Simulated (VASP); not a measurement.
Write the native input for VASP 6.6.1 that does the following.

* Task: single point
* Functional: PBE
* Potentials or basis: VASP PAW PBE potentials, release 64 (Sr_sv, Li_sv)
* Cutoff: 520 eV
* k mesh: 1 × 1 × 1
* Occupations: fermi-dirac, width 0.15 eV
* Spin: no spin polarisation
* Dipole correction: no
* Further INCAR settings: LREAL = Auto; ALGO = Normal; EDIFF = 1e-06; NBANDS = 184

The structure of Sr32Li (a cell with a defect) lies in POSCAR:

```
Sr32Li
1.0
   12.1600000000      0.0000000000      0.0000000000
    0.0000000000     12.1600000000      0.0000000000
    0.0000000000      0.0000000000     12.1600000000
Sr Li
32 1
Direct
    0.5339309211     -0.0112006579     -0.0055509868
    0.7461430921      0.2728947368     -0.0247697368
    0.7637088816      0.0043338816      0.2440625000
   -0.0015213816     -0.0318421053      0.0070476974
    0.2516365132      0.2555345395      0.0370641447
    0.5006414474      0.4981003289     -0.0197286184
    0.7283881579      0.7737828947     -0.0256578947
    0.2420230263     -0.0129029605      0.2588569079
    0.5132236842      0.2337993421      0.2819736842
    0.7960279605      0.5060937500      0.2054605263
    0.4989226974      0.0151069079      0.5190131579
    0.7310197368      0.2340789474      0.5001398026
    0.7624177632      0.0083881579      0.7532483553
    0.0114555921      0.5089967105     -0.0030921053
    0.2559786184      0.7285690789     -0.0032976974
    0.0094901316      0.2327960526      0.2430838816
    0.2080509868      0.5132730263      0.2492845395
    0.4945394737      0.7529523026      0.2537006579
   -0.0113569079      0.0138980263      0.4956085526
    0.2437746711      0.2441940789      0.4828536184
    0.5205921053      0.4818585526      0.5014144737
    0.7662828947      0.7148108553      0.5235855263
    0.2502220395      0.0197944079      0.7722368421
    0.4851315789      0.2314062500      0.7372697368
    0.7531250000      0.5183223684      0.7578536184
   -0.0078782895      0.7673026316      0.2509621711
    0.0285608553      0.4914226974      0.4979358553
    0.2266940789      0.7544243421      0.5197368421
   -0.0000328947      0.2695230263      0.7446381579
    0.2516036184      0.4908963816      0.7451726974
    0.5035855263      0.7374753289      0.7524177632
   -0.0128207237      0.7226644737      0.7530674342
    0.4969490132      0.5004934211      0.2164144737
```

These files were run (other wordings do the same):

INCAR

```
ALGO = Normal
EDIFF = 1E-6
ENCUT = 520
GGA = PE
ISIF = 2
ISMEAR = -1
LASPH = T
LCHARG = F
LREAL = Auto
LWAVE = F
NBANDS = 184
NELM = 100
PREC = Accurate
SIGMA = 0.15
```

KPOINTS

```
k-points
0
Gamma
  1 1 1
```

Potentials or basis: VASP PAW PBE potentials, release 64 (Sr_sv, Li_sv).

The run is started by

```console
$ cat potpaw_PBE.64/Sr_sv/POTCAR potpaw_PBE.64/Li_sv/POTCAR > POTCAR
$ mpirun -np 1 vasp_gam > vasp.out
```

It gave:

| Property | Result |
| --- | --- |
| Largest force | 1.051 eV/Å |
| Band gap on the k mesh | zero (an odd number of electrons rules out a gap without spin polarisation) |

Caveat: the k points lie up to 0.52 Å⁻¹ apart, too coarse for converged energies and pressures of a metal.

Run time: 34 min on 1 thread of Intel(R) Xeon(R) Platinum 8375C CPU @ 2.90GHz (Ice Lake), on a shared host, peak memory 1.4 GiB.

Follow-up:

The output of the VASP run above holds a warning:

```
Your highest band is occupied at some k-points! Unless you are
performing a calculation for an insulator or semiconductor, without
unoccupied bands, you have included TOO FEW BANDS!! Please increase
the parameter NBANDS in file INCAR to ensure that the highest band
is unoccupied at all k-points. It is always recommended to include
a few unoccupied bands to accelerate the convergence of
molecular-dynamics runs (even for insulators or semiconductors),
since the presence of unoccupied bands improves wavefunction
prediction and helps to suppress 'band-crossings'.
```

With 184 bands the highest one wasn't always empty. A run without an empty band can't tell whether further states should be occupied, and if they should, its results are off.

The run was repeated with this line in the INCAR, and nothing else changed:

```
NBANDS = 258
```

The warning no longer appears.

|  | first run | second run |
| --- | --- | --- |
| largest force on an atom (eV/Å) | 1.051 | 1.053 |

Here the values hardly move, which could only be known by checking.

Both runs used VASP 6.6.1, the later one in a build with local bug fixes. The second took 7.8 min on one core of an Intel Xeon 6975P-C, on a shared host.
